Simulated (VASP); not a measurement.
Runs of VASP 6.6.1 on PmSe. It takes space group F-43m (No. 216, cubic). The conventional cell has a = 6.446 Å, b = 6.446 Å, c = 6.446 Å, α = 90.00°, β = 90.00°, γ = 90.00°. Around Pm (site symmetry -43m) lie 4 Se at 2.79 Å. Se (site symmetry -43m) is surrounded by 4 Pm at 2.79 Å. The cell comes from a database or a generator and needn't be the stable form of this composition.

| level | spin | U | fixed moment (μB) | gap on the mesh (eV) | pressure (GPa) | moment (μB) |
| --- | --- | --- | --- | --- | --- | --- |
| LDA+U | collinear, random start | Pm f U = 4 eV | - | none | 1.7 | 0.93 |
| LDA+U | collinear, ferromagnetic start | Pm f U = 6 eV | - | none | 1.7 | 4.67 |
| LDA+U | off | Pm f U = 4 eV | - | none | (b) | - |
| LDA+U | collinear, ferromagnetic start | Pm f U = 4 eV | - | none | 2.5 | (a) |
| LDA+U | collinear, ferromagnetic start | Pm f U = 6 eV | 3 | - | 0.5 | 3.00 |
| LDA+U | collinear, random start | Pm f U = 6 eV | - | none | 1.6 | 4.67 |
| LDA+U | collinear, zero start | Pm f U = 4 eV | - | none | (c) | 4.87 |
| PBE+U | collinear, ferromagnetic start | Pm f U = 5 eV | - | none | 5.8 | 5.00 |

Alike in all rows: task single point; potentials or basis VASP PAW PBE potentials, release 64 (Pm, Se); cell as given; k mesh 5 × 5 × 5; cutoff (eV) 520; smearing gaussian 0.05 eV.

**Question.** Fill in the values left out.

**Answer.** (a) 4.91; (b) -0.3; (c) 2.1.

Caveats: the magnetic or orbital state may not be the lowest (some runs); the PAW data sets were made with another functional, which shifts forces and pressure a little (some runs); an odd number of electrons without spin polarisation forces a metal (some runs); a magnetic or distorted state may lie lower (some runs); the total moment is fixed, so each spin has its own Fermi level (some runs).

A k mesh can miss the band edges, and rows without SOC leave out spin-orbit coupling on Pm, Se.

A gap of «none» marks a metal or a gap under the smearing width.

Wall times with 2 atoms in the input: LDA+U single point (7 runs), 30 s to 2.8 min each; PBE+U single point, 2.2 min. They ran on one MPI rank of Intel Xeon Platinum 8375C (Ice Lake). Launch command: `mpirun -np 1 vasp_std > vasp.out`. Each time covers all that its run computed. The hosts were shared, so the times are rough.

A second look at the settings:

The output of one of the VASP runs behind these results (PmSe, LDA+U, 5×5×5 mesh) holds a warning:

```
Your highest band is occupied at some k-points! Unless you are
performing a calculation for an insulator or semiconductor, without
unoccupied bands, you have included TOO FEW BANDS!! Please increase
the parameter NBANDS in file INCAR to ensure that the highest band
is unoccupied at all k-points. It is always recommended to include
a few unoccupied bands to accelerate the convergence of
molecular-dynamics runs (even for insulators or semiconductors),
since the presence of unoccupied bands improves wavefunction
prediction and helps to suppress 'band-crossings'.
```

With 14 bands the highest one wasn't always empty. A run without an empty band can't tell whether further states should be occupied, and if they should, its results are off.

So the calculation was run again with this line in the INCAR, all else as before:

```
NBANDS = 20
```

The warning no longer appears.

|  | first run | second run |
| --- | --- | --- |
| energy per atom, σ → 0 (eV) | -6.8970 | -6.7669 |
| pressure (GPa) | 2.08 | 2.55 |
| size of the cell's net moment (μB) | 4.87 | 4.91 |

With the change the energy per atom rises by 0.1301 eV and the pressure rises by 0.47 GPa. The second run ends at a higher free energy than the first, so it may have settled in another state. The other settings and the input cell are as before, and weren't tested.

Both runs used VASP 6.6.1, the later one in a build with local bug fixes that don't change this comparison. The second took 48 s on one core of an Intel Xeon 6975P-C, on a shared host.
